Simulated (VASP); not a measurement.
## GW on GaAs: a test of the settings

Aim: test the GW correction to the gap of GaAs. The starting structure is a measured crystal structure from the Crystallography Open Database. Cell and atoms stay as given.

Main program and level: VASP 6.6.1; GW on LDA orbitals, with plane waves and PAW data sets made for GW.

## (1) Starting point

The structure is cubic, space group F-43m (No. 216). Conventional cell: a = 5.654 Å, b = 5.654 Å, c = 5.654 Å, α = 90.00°, β = 90.00°, γ = 90.00°. Nearest to As lie 4 Ga at 2.45 Å. Ga has 4 As at 2.45 Å nearest. Farther neighbours are not listed.

## (2) G0W0 (response cutoff 100 eV, 4×4×4 mesh)

It reads the orbitals and their derivatives (WAVECAR and WAVEDER) of a run with the empty bands, which follows a ground-state run; neither is shown.

The input, INCAR:

```
SYSTEM = GaAs
PREC = Accurate
ENCUT = 430
ISMEAR = 0
SIGMA = 0.01
LREAL = .FALSE.
GGA = CA
NBANDS = 104
ALGO = EVGW0
NELMGW = 1
ENCUTGW = 100
NOMEGA = 40
PRECFOCK = Fast
NBANDSGW = 20
LWAVE = .FALSE.
LCHARG = .FALSE.
```

The input, POSCAR:

```
GaAs
1.0
    0.0000000000      2.8268500000      2.8268500000
    2.8268500000      0.0000000000      2.8268500000
    2.8268500000      2.8268500000      0.0000000000
As Ga
1 1
Direct
    0.7500000000      0.7500000000      0.7500000000
    0.0000000000      0.0000000000      0.0000000000
```

The input, KPOINTS:

```
Automatic mesh
0
Gamma
4 4 4
0 0 0
```

The projector-augmented-wave data sets are As_GW and Ga_d_GW (LDA family, release 64).

Command:

```bash
> mpirun -np 4 vasp_std
```

The program printed:

```text
[banner, memory and clock lines left out]
running    4 mpi-ranks, on    1 nodes
 distrk:  each k-point on    4 cores,    1 groups
 distr:  one band on    1 cores,    4 groups

 POSCAR found type information on POSCAR AsGa
 POSCAR found :  2 types and       2 ions
|                                                                             |
|           W    W    AA    RRRRR   N    N  II  N    N   GGGG   !!!           |
|           W    W   A  A   R    R  NN   N  II  NN   N  G    G  !!!           |
|           W    W  A    A  R    R  N N  N  II  N N  N  G       !!!           |
|           W WW W  AAAAAA  RRRRR   N  N N  II  N  N N  G  GGG   !            |
|           WW  WW  A    A  R   R   N   NN  II  N   NN  G    G                |
|           W    W  A    A  R    R  N    N  II  N    N   GGGG   !!!           |
|                                                                             |
|     The default for ENCUTGWSOFT is different in this version of VASP.       |
|     please manually set ENCUTGWSOFT =100 in the INCAR file.                 |
|                                                                             |

 LDA part: xc-table for (Slater(with rela. corr.)+CA(PZ))
 , standard interpolation
 found WAVECAR, reading the header
 POSCAR, INCAR and KPOINTS ok, starting setup
 FFT: planning ... GRIDC
 FFT: planning ... GRID_SOFT
 FFT: planning ... GRID
 reading WAVECAR
 the WAVECAR file was read successfully
 initial charge from wavefunction
 available memory per node:    188.43 GB, setting MAXMEM to    192948

 The Fermi energy was updated, please check that it is located mid-gap
 values below the HOMO (VB) or above the LUMO (CB) will cause erroneous energies
 E-fermi :   3.9082

 calculate exact exchange contribution
 the WAVEDER file was read successfully
|                                                                             |
|           W    W    AA    RRRRR   N    N  II  N    N   GGGG   !!!           |
|           W    W   A  A   R    R  NN   N  II  NN   N  G    G  !!!           |
|           W    W  A    A  R    R  N N  N  II  N N  N  G       !!!           |
|           W WW W  AAAAAA  RRRRR   N  N N  II  N  N N  G  GGG   !            |
|           WW  WW  A    A  R   R   N   NN  II  N   NN  G    G                |
|           W    W  A    A  R    R  N    N  II  N    N   GGGG   !!!           |
|                                                                             |
|     Automatic setting of frequency mesh for GW failed. Frequency mesh       |
|     properly not suitable for determining QP energies. Consider             |
|     increasing number of kpoints.                                           |
|                                                                             |

energies w=
    0.000    0.000    0.363    0.000    0.724    0.000    1.081    0.000
    1.432    0.000    1.776    0.000    2.112    0.000    2.440    0.000
    2.762    0.000    3.076    0.000    3.386    0.000    3.691    0.000
    3.994    0.000    4.295    0.000    4.597    0.000    4.902    0.000
    5.212    0.000    5.530    0.000    5.858    0.000    6.199    0.000
    6.557    0.000    6.936    0.000    7.343    0.000    7.782    0.000
    8.264    0.000    8.796    0.000    9.393    0.000   10.072    0.000
   10.858    0.000   11.781    0.000   12.890    0.000   14.253    0.000
   15.974    0.000   18.221    0.000   21.286    0.000   25.712    0.000
   32.649    0.000   45.028    0.000   73.192    0.000  198.617    0.000
 responsefunction array rank=     116
 LDA part: xc-table for (Slater(with rela. corr.)+CA(PZ))
 , standard interpolation

 min. memory requirement per mpi rank    107.5 MB, per node    430.1 MB

 allocating  10 responsefunctions rank=   116
 shmem allocating  40 responsefunctions rank=   116
 response function shared by NCSHMEM nodes    1
 Doing           10  frequencies on each core in blocks of           40
NQ=   1    0.0000    0.0000    0.0000,
|.........|.........|.........|.........|.........|.........|.........|.........
 performed        142000 updates of chi_q(r,r)
 total number of BLAS operations         14.58 Gflops
NQ=   2    0.2500    0.0000    0.0000,
|.........|.........|.........|.........|.........|.........|.........|.........
 performed        401000 updates of chi_q(r,r)
 total number of BLAS operations         37.01 Gflops
NQ=   3    0.5000    0.0000    0.0000,
|.........|.........|.........|.........|.........|.........|.........|.........
 performed        626000 updates of chi_q(r,r)
 total number of BLAS operations         58.09 Gflops
NQ=   4    0.2500    0.2500    0.0000,
|.........|.........|.........|.........|.........|.........|.........|.........
 performed        885000 updates of chi_q(r,r)
 total number of BLAS operations         79.24 Gflops
NQ=   5    0.5000    0.2500    0.0000,
|.........|.........|.........|.........|.........|.........|.........|.........
 performed       1235000 updates of chi_q(r,r)
 total number of BLAS operations        109.59 Gflops
NQ=   6   -0.2500    0.2500    0.0000,
|.........|.........|.........|.........|.........|.........|.........|.........
 performed       1552000 updates of chi_q(r,r)
 total number of BLAS operations        133.48 Gflops
NQ=   7    0.5000    0.5000    0.0000,
|.........|.........|.........|.........|.........|.........|.........|.........
 performed       1752000 updates of chi_q(r,r)
 total number of BLAS operations        152.23 Gflops
NQ=   8   -0.2500    0.5000    0.2500,
|.........|.........|.........|.........|.........|.........|.........|.........
 performed       2002000 updates of chi_q(r,r)
 total number of BLAS operations        175.64 Gflops
 resolving degeneracies of screened two electron integrals

 calculate QP shifts <psi_nk| G(iteration)W_0 |psi_nk>: iteration 1
 entering main loop
```

Elapsed: 51 s, on 4 MPI ranks of AMD EPYC 7R43, shared host; peak memory 0.55 GiB; 3.3 min of CPU time.

The logs omit lines about the potential files and the build; timing stands in the text.

Parts of OUTCAR (step 2):

```text
ion  position               nearest neighbor table
   1  0.750  0.750  0.750-   2 2.45   2 2.45   2 2.45   2 2.45
   2  0.000  0.000  0.000-   1 2.45   1 2.45   1 2.45   1 2.45

  LATTYP: Found a face centered cubic cell.
 ALAT       =     5.6537000000

 Subroutine GETGRP returns: Found 24 space group operations
 (whereof 24 operations were pure point group operations)

The static configuration has the point symmetry T_d .

 Found      8 irreducible k-points:

   k-points           NKPTS =      8   k-points in BZ     NKDIM =     64   number of bands    NBANDS=    104

   dimension x,y,z NGX =    28 NGY =   28 NGZ =   28
   dimension x,y,z NGXF=    56 NGYF=   56 NGZF=   56

   ENCUT  =  430.0 eV  31.60 Ry    5.62 a.u.   6.76  6.76  6.76*2*pi/ulx,y,z

   NELECT =      18.0000    total number of electrons

  energy-cutoff  :      430.00
  volume of cell :       45.18
      direct lattice vectors                 reciprocal lattice vectors
     0.000000000  2.826850000  2.826850000    -0.176875321  0.176875321  0.176875321
     2.826850000  0.000000000  2.826850000     0.176875321 -0.176875321  0.176875321
     2.826850000  2.826850000  0.000000000     0.176875321  0.176875321 -0.176875321

 k-points in reciprocal lattice and weights: Automatic mesh
   0.00000000  0.00000000  0.00000000       0.016
   0.25000000  0.00000000  0.00000000       0.125
   0.50000000  0.00000000  0.00000000       0.062
   0.25000000  0.25000000  0.00000000       0.094
   0.50000000  0.25000000  0.00000000       0.375
  -0.25000000  0.25000000  0.00000000       0.188
   0.50000000  0.50000000  0.00000000       0.047
  -0.25000000  0.50000000  0.25000000       0.094

 E-fermi :   3.9082

 QP shifts <psi_nk| G(iteration)W_0 |psi_nk>: iteration 1
 for sc-GW calculations column KS-energies equals QP-energies in previous step
 and V_xc(KS)=  KS-energies - (<T + V_ion + V_H > + <T+V_H+V_ion>^1  + <V_x>^1)
 k-point   1 :       0.0000    0.0000    0.0000
  band No.  KS-energies  QP-energies   sigma(KS)   V_xc(KS)     V^pw_x(r,r')   Z            occupation Imag(sigma)
    ...
      6      -9.0157      -9.1803     -11.7049     -11.4512     -18.0979       0.6489       2.0000       1.0559
      7       3.7550       3.5984     -12.3258     -12.1201     -13.6411       0.7613       2.0000       0.1268
      8       3.7550       3.5984     -12.3258     -12.1201     -13.6411       0.7613       2.0000       0.1268
      9       3.7550       3.5984     -12.3258     -12.1201     -13.6411       0.7613       2.0000       0.1268
     10       4.0614       4.9151     -10.8375     -11.9511      -7.1788       0.7666       0.0000      -0.0400
     11       7.3887       7.7271      -9.9209     -10.3647      -5.5792       0.7625       0.0000      -0.1035
     12       7.3887       7.7271      -9.9209     -10.3647      -5.5792       0.7625       0.0000      -0.1035
     13       7.3887       7.7271      -9.9209     -10.3647      -5.5792       0.7625       0.0000      -0.1035
    ...

 k-point   2 :       0.2500    0.0000    0.0000
  band No.  KS-energies  QP-energies   sigma(KS)   V_xc(KS)     V^pw_x(r,r')   Z            occupation Imag(sigma)
    ...
      6      -8.3239      -8.5271     -12.1058     -11.8016     -18.2893       0.6681       2.0000       0.9983
      7      -0.4575      -0.6130     -11.6677     -11.4563     -14.0653       0.7356       2.0000       0.2204
      8       3.0667       2.8793     -12.0438     -11.7966     -13.4702       0.7582       2.0000       0.1355
      9       3.0667       2.8793     -12.0438     -11.7966     -13.4702       0.7582       2.0000       0.1355
     10       5.0432       5.6096     -10.1940     -10.9287      -6.3511       0.7708       0.0000      -0.0656
     11       8.2584       8.6070      -9.9932     -10.4528      -5.4518       0.7584       0.0000      -0.1271
     12       8.2584       8.6070      -9.9932     -10.4528      -5.4518       0.7584       0.0000      -0.1271
     13       9.5552      10.0619     -10.1392     -10.8148      -5.3750       0.7499       0.0000      -0.1672
    ...

 k-point   3 :       0.5000    0.0000    0.0000
  band No.  KS-energies  QP-energies   sigma(KS)   V_xc(KS)     V^pw_x(r,r')   Z            occupation Imag(sigma)
    ...
      6      -7.2454      -7.4583     -12.7196     -12.4067     -18.5569       0.6802       2.0000       0.8784
      7      -2.9653      -3.2284     -11.1242     -10.7547     -14.6889       0.7120       2.0000       0.4165
      8       2.6003       2.3869     -11.9544     -11.6711     -13.5516       0.7533       2.0000       0.1452
      9       2.6003       2.3869     -11.9544     -11.6711     -13.5516       0.7533       2.0000       0.1452
     10       4.5865       5.1220     -10.1018     -10.7947      -6.3572       0.7727       0.0000      -0.0612
     11       8.2974       8.5797      -9.6258      -9.9965      -5.0779       0.7613       0.0000      -0.1284
     12       8.2974       8.5797      -9.6258      -9.9965      -5.0779       0.7613       0.0000      -0.1284
     13      11.2765      11.4269      -7.8773      -8.0748      -2.5908       0.7618       0.0000      -0.2796
    ...

 k-point   4 :       0.2500    0.2500    0.0000
  band No.  KS-energies  QP-energies   sigma(KS)   V_xc(KS)     V^pw_x(r,r')   Z            occupation Imag(sigma)
    ...
      6      -8.0880      -8.2892     -12.1645     -11.8638     -18.2660       0.6690       2.0000       0.9806
      7      -0.4135      -0.4972     -12.0376     -11.9239     -14.3994       0.7370       2.0000       0.2133
      8       2.0417       1.8013     -11.6389     -11.3187     -13.3078       0.7505       2.0000       0.1517
      9       2.0417       1.8013     -11.6389     -11.3187     -13.3078       0.7505       2.0000       0.1517
     10       5.5965       5.8838      -9.3849      -9.7561      -5.4256       0.7741       0.0000      -0.0833
     11       6.8793       7.3348      -9.9209     -10.5147      -5.7301       0.7671       0.0000      -0.1051
     12      10.2643      10.6915     -10.4855     -11.0619      -5.4566       0.7410       0.0000      -0.1976
     13      10.2643      10.6915     -10.4855     -11.0619      -5.4566       0.7410       0.0000      -0.1976
    ...

[... 4 further parts left out ...]
```

G0W0 (response cutoff 100 eV, 4×4×4 mesh): the quasiparticle gap on this mesh is 1.317 eV, +1.010 eV from the LDA gap on the same points, with 104 bands.

## (3) G0W0 (response cutoff 160 eV, 4×4×4 mesh)

It reads the orbitals and their derivatives (WAVECAR and WAVEDER) of a run with the empty bands, which follows a ground-state run; neither is shown.

Changes to INCAR since step 2:

```diff
@@ -7,6 +7,6 @@
 GGA = CA
-NBANDS = 104
+NBANDS = 208
 ALGO = EVGW0
 NELMGW = 1
-ENCUTGW = 100
+ENCUTGW = 160
 NOMEGA = 40
```

POSCAR is that of step 2.

KPOINTS is that of step 2.

Command:

```bash
> mpirun -np 4 vasp_std
```

The program printed:

```text
[banner, memory and clock lines left out]
running    4 mpi-ranks, on    1 nodes
[...]
|                                                                             |
|           W    W    AA    RRRRR   N    N  II  N    N   GGGG   !!!           |
|           W    W   A  A   R    R  NN   N  II  NN   N  G    G  !!!           |
|           W    W  A    A  R    R  N N  N  II  N N  N  G       !!!           |
|           W WW W  AAAAAA  RRRRR   N  N N  II  N  N N  G  GGG   !            |
|           WW  WW  A    A  R   R   N   NN  II  N   NN  G    G                |
|           W    W  A    A  R    R  N    N  II  N    N   GGGG   !!!           |
|                                                                             |
|     The default for ENCUTGWSOFT is different in this version of VASP.       |
|     please manually set ENCUTGWSOFT =160 in the INCAR file.                 |
|                                                                             |

 LDA part: xc-table for (Slater(with rela. corr.)+CA(PZ))
[...]
total number of BLAS operations        418.37 Gflops
NQ=   4    0.2500    0.2500    0.0000,
|.........|.........|.........|.........|.........|.........|.........|.........
 performed       1813000 updates of chi_q(r,r)
 total number of BLAS operations        590.97 Gflops
NQ=   5    0.5000    0.2500    0.0000,
|.........|.........|.........|.........|.........|.........|.........|.........
 performed       2524000 updates of chi_q(r,r)
 total number of BLAS operations        844.50 Gflops
NQ=   6   -0.2500    0.2500    0.0000,
|.........|.........|.........|.........|.........|.........|.........|.........
 performed       3169000 updates of chi_q(r,r)
 total number of BLAS operations       1072.14 Gflops
NQ=   7    0.5000    0.5000    0.0000,
|.........|.........|.........|.........|.........|.........|.........|.........
 performed       3581000 updates of chi_q(r,r)
 total number of BLAS operations       1234.69 Gflops
NQ=   8   -0.2500    0.5000    0.2500,
|.........|.........|.........|.........|.........|.........|.........|.........
 performed       4093000 updates of chi_q(r,r)
 total number of BLAS operations       1411.95 Gflops
 resolving degeneracies of screened two electron integrals

 calculate QP shifts <psi_nk| G(iteration)W_0 |psi_nk>: iteration 1
 entering main loop
[key lines of the parts left out:]
E-fermi :   3.9082
```

Wall time 96 s (4 MPI ranks); peak memory 0.79 GiB; 6.4 min of CPU time.

Parts of OUTCAR (step 3):

```text
 QP shifts <psi_nk| G(iteration)W_0 |psi_nk>: iteration 1
 for sc-GW calculations column KS-energies equals QP-energies in previous step
 and V_xc(KS)=  KS-energies - (<T + V_ion + V_H > + <T+V_H+V_ion>^1  + <V_x>^1)
 k-point   1 :       0.0000    0.0000    0.0000
  band No.  KS-energies  QP-energies   sigma(KS)   V_xc(KS)     V^pw_x(r,r')   Z            occupation Imag(sigma)
    ...
      6      -9.0157      -9.2975     -11.8860     -11.4512     -18.0979       0.6481       2.0000       0.8981
      7       3.7550       3.4373     -12.5375     -12.1201     -13.6411       0.7609       2.0000       0.0020
      8       3.7550       3.4373     -12.5375     -12.1201     -13.6411       0.7609       2.0000       0.0020
      9       3.7550       3.4373     -12.5375     -12.1201     -13.6411       0.7609       2.0000       0.0020
     10       4.0614       4.7387     -11.0676     -11.9511      -7.1788       0.7665       0.0000      -0.1836
     11       7.3887       7.6098     -10.0746     -10.3647      -5.5792       0.7621       0.0000      -0.1973
     12       7.3887       7.6098     -10.0746     -10.3647      -5.5792       0.7621       0.0000      -0.1973
     13       7.3887       7.6098     -10.0746     -10.3647      -5.5792       0.7621       0.0000      -0.1973
    ...

[... 1 part as in an earlier step ...]

[... 2 further parts left out ...]
[key lines of the parts left out:]
E-fermi :   3.9082
```

G0W0 (response cutoff 160 eV, 4×4×4 mesh): the quasiparticle gap on this mesh is 1.301 eV, +0.995 eV from the LDA gap on the same points, with 208 bands.

## Going back to the frequency grid

The log of the run of step 3 flags a fault:

```text
 -----------------------------------------------------------------------------
|                                                                             |
|           W    W    AA    RRRRR   N    N  II  N    N   GGGG   !!!           |
|           W    W   A  A   R    R  NN   N  II  NN   N  G    G  !!!           |
|           W    W  A    A  R    R  N N  N  II  N N  N  G       !!!           |
|           W WW W  AAAAAA  RRRRR   N  N N  II  N  N N  G  GGG   !            |
|           WW  WW  A    A  R   R   N   NN  II  N   NN  G    G                |
|           W    W  A    A  R    R  N    N  II  N    N   GGGG   !!!           |
|                                                                             |
|     Automatic setting of frequency mesh for GW failed. Frequency mesh       |
|     properly not suitable for determining QP energies. Consider             |
|     increasing number of kpoints.                                           |
|                                                                             |
 -----------------------------------------------------------------------------
```

NOMEGA = 40 has to cover frequencies up to 200 eV, and near 10 eV its points are 0.68 eV apart. Its first step, 0.36 eV, is too large beside a starting gap of 0.31 eV. The warning suggests more k points, but the grid itself can be refined on the same mesh. A coarse grid also brings a wide broadening, because the default CSHIFT goes as OMEGAMAX/NOMEGA, and that shifts the quasiparticle levels.

The cure is more frequencies, with the end of the grid's dense part (OMEGAMAX) set by hand. CSHIFT is fixed as well, or the broadening would change with every grid. After a fresh ground state and empty bands, the GW step runs with these changes:

```diff
-NOMEGA = 40
+NOMEGA = 384
+MAXMEM = 1400
+OMEGAMAX = 30
+CSHIFT = 0.2
```

MAXMEM only caps each rank's memory. Started by `mpirun -np 8 vasp_std`, it gives these band edges in OUTCAR:

```text
 k-point   1 :       0.0000    0.0000    0.0000
  band No.  KS-energies  QP-energies   sigma(KS)   V_xc(KS)     V^pw_x(r,r')   Z            occupation Imag(sigma)
    ...
      9       3.7550       3.4748     -12.4895     -12.1201     -13.6411       0.7584       2.0000       0.0143
     10       4.0614       4.7396     -11.0659     -11.9511      -7.1788       0.7660       0.0000      -0.0547
```

One finer run alone wouldn't show convergence, so it is part of a series:

| run | NOMEGA | OMEGAMAX (eV) | CSHIFT (eV) | spacing near 10 eV (eV) | grid warning | gap (eV) | wall time |
| --- | --- | --- | --- | --- | --- | --- | --- |
| first run | 40 | default | default | 0.68 | yes | 1.301 | 96 s |
| the same again | 40 | default | default | 0.68 | yes | 1.301 | 37 s |
| test | 192 | 30 | 0.4 | 0.12 | yes | 1.291 | 51 s |
| test | 192 | 30 | 0.2 | 0.12 | yes | 1.268 | 54 s |
| rerun | 384 | 30 | 0.2 | 0.12 | no | 1.265 | 82 s |

Doubling the grid from 192 to 384 points moves the gap by 3 meV, and the warning is gone. By the logs the larger grid is no finer near 10 eV, so it doesn't test the spacing there. Halving the broadening from 0.4 to 0.2 eV moves it by 23 meV. Apart from that spacing, the frequency integration is now good to about 0.02 eV. The first run was on 4 MPI ranks of AMD EPYC 7R43 (Zen 3), shared host. The new runs used another build of VASP 6.6.1, on 8 MPI ranks of AMD EPYC (Zen 4) in a virtual machine, shared host.

Each of these GW runs was repeated in this way:

| run | first gap (eV) | rerun (eV) | change (eV) | NOMEGA | last doubling (eV) | wall time, on various hosts |
| --- | --- | --- | --- | --- | --- | --- |
| G0W0 on LDA, 104 bands, ENCUTGW 100 eV (step 2) | 1.317 | 1.287 | -0.029 | 40 → 384 | -0.002 | 51 s (4 ranks) → 26 s (8 ranks) |
| G0W0 on LDA, 208 bands, ENCUTGW 160 eV (step 3) | 1.301 | 1.265 | -0.037 | 40 → 384 | -0.003 | 96 s (4 ranks) → 82 s (8 ranks) |

The coarse grids put every gap too high, by 0.03 to 0.04 eV. The reruns' values replace them. Differences between these gaps change by up to 0.007 eV. Anything else that rests on VASP's first quasiparticle levels still carries the first grid's error. Convergence in the bands, the response cutoff and the k mesh is a separate matter, which this test doesn't settle.

(Continued in part 2 of 3.)

[Lines on the potential files, build, host, timing and source positions are cut from VASP's logs without a mark.]

[Logs are printed without paths, hosts, clocks, repeated set-up lines and the standing remarks that a program may print on its own settings, such as how far it seeks lower states.]

[Hosts, paths, dates, database ids (printed as entryN), source tags and the programs' standing remarks are cut or masked in the printed files.]
